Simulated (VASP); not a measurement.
Write the native input for VASP 6.6.1 that does the following.

| Quantity | Value |
| --- | --- |
| Task | relaxation of cell and atoms |
| Functional | PBE |
| Potentials or basis | VASP PAW PBE potentials, release 64 (Sn_d, H) |
| Cutoff | 600 eV |
| k mesh | 6 × 6 × 1 |
| Occupations | fermi-dirac, width 0.02 eV |
| Spin | no spin polarisation |
| Dipole correction | yes |
| Further INCAR settings | ALGO = Normal; EDIFF = 1e-07; IBRION = 2; EDIFFG = -0.005; NSW = 80; ISIF = 3 |

The structure of SnH lies in POSCAR:

```
SnH
1.0
    4.5397400000      0.0000000000      0.0000000000
   -2.2698700000      3.9315301666      0.0000000000
    0.0000000000      0.0000000000     20.0000000000
Sn H
2 2
Direct
    0.3333333333      0.6666666667      0.5231666667
    0.6666666667      0.3333333333      0.4768333333
    0.3333333333      0.6666666667      0.6070866667
    0.6666666667      0.3333333333      0.3929133333
```

One way to write it, as run:

INCAR

```
ALGO = Normal
DIPOL = 0.5 0.5 0.500
EDIFF = 1E-7
EDIFFG = -0.005
ENCUT = 600
GGA = PE
IBRION = 2
IDIPOL = 3
ISIF = 3
ISMEAR = -1
LASPH = True
LCHARG = False
LDIPOL = True
LREAL = False
LWAVE = False
NELM = 100
NSW = 80
PREC = Accurate
SIGMA = 0.02
```

KPOINTS

```
k-points
0
Gamma
  6 6 1
```

Potentials or basis: VASP PAW PBE potentials, release 64 (Sn_d, H).

The run is started by

```bash
$ cat potpaw_PBE.64/Sn_d/POTCAR potpaw_PBE.64/H/POTCAR > POTCAR
$ mpirun -np 1 vasp_std > vasp.out
```

Results of the run:

```yaml
Relaxed_cell: a = 4.712 Å, b = 4.712 Å, c = 19.950 Å, α = 90.00°, β = 90.00°, γ = 120.00°
Space_group_after_relaxing_to_0.05_Å: P-3m1 (No. 164)
Energy_gained_by_relaxing: 24.7 meV/atom
Ionic_steps: 10
Band_gap_on_the_k_mesh: 0.44 eV, direct
```

Caveat: spin-orbit coupling is left out, which moves the levels of the heavy elements.

It took 6 min on 1 thread of Intel(R) Xeon(R) 6975P-C (Granite Rapids) (shared host), peak memory 0.53 GiB.

Follow-up:

There is a fault in the input of the VASP run above. ISIF = 3 relaxes the whole cell, including the vector across the vacuum. That length has no physical value to relax to, so the relaxed volume means nothing, and if the vacuum shrinks the periodic images begin to interact. Only the in-plane vectors should relax.

The run was repeated with this line in the INCAR, and nothing else changed:

```
LATTICE_CONSTRAINTS = .TRUE. .TRUE. .FALSE.
```

|  | first run | second run |
| --- | --- | --- |
| length of the vector across the vacuum (Å) | 19.950 | 20.000 |
| relaxed length of the first cell vector (Å) | 4.712 | 4.712 |
| relaxed length of the second cell vector (Å) | 4.712 | 4.712 |
| gap on the k mesh (eV) | 0.44 | 0.44 |

The first run's third vector and volume are artefacts of the relaxation. The in-plane vectors agree to 0.002 Å, so those stand.

Both runs used VASP 6.6.1, the later one in a build with local bug fixes that don't change this comparison. The second took 9.9 min on one core of an Intel Xeon 6975P-C, on a shared host.
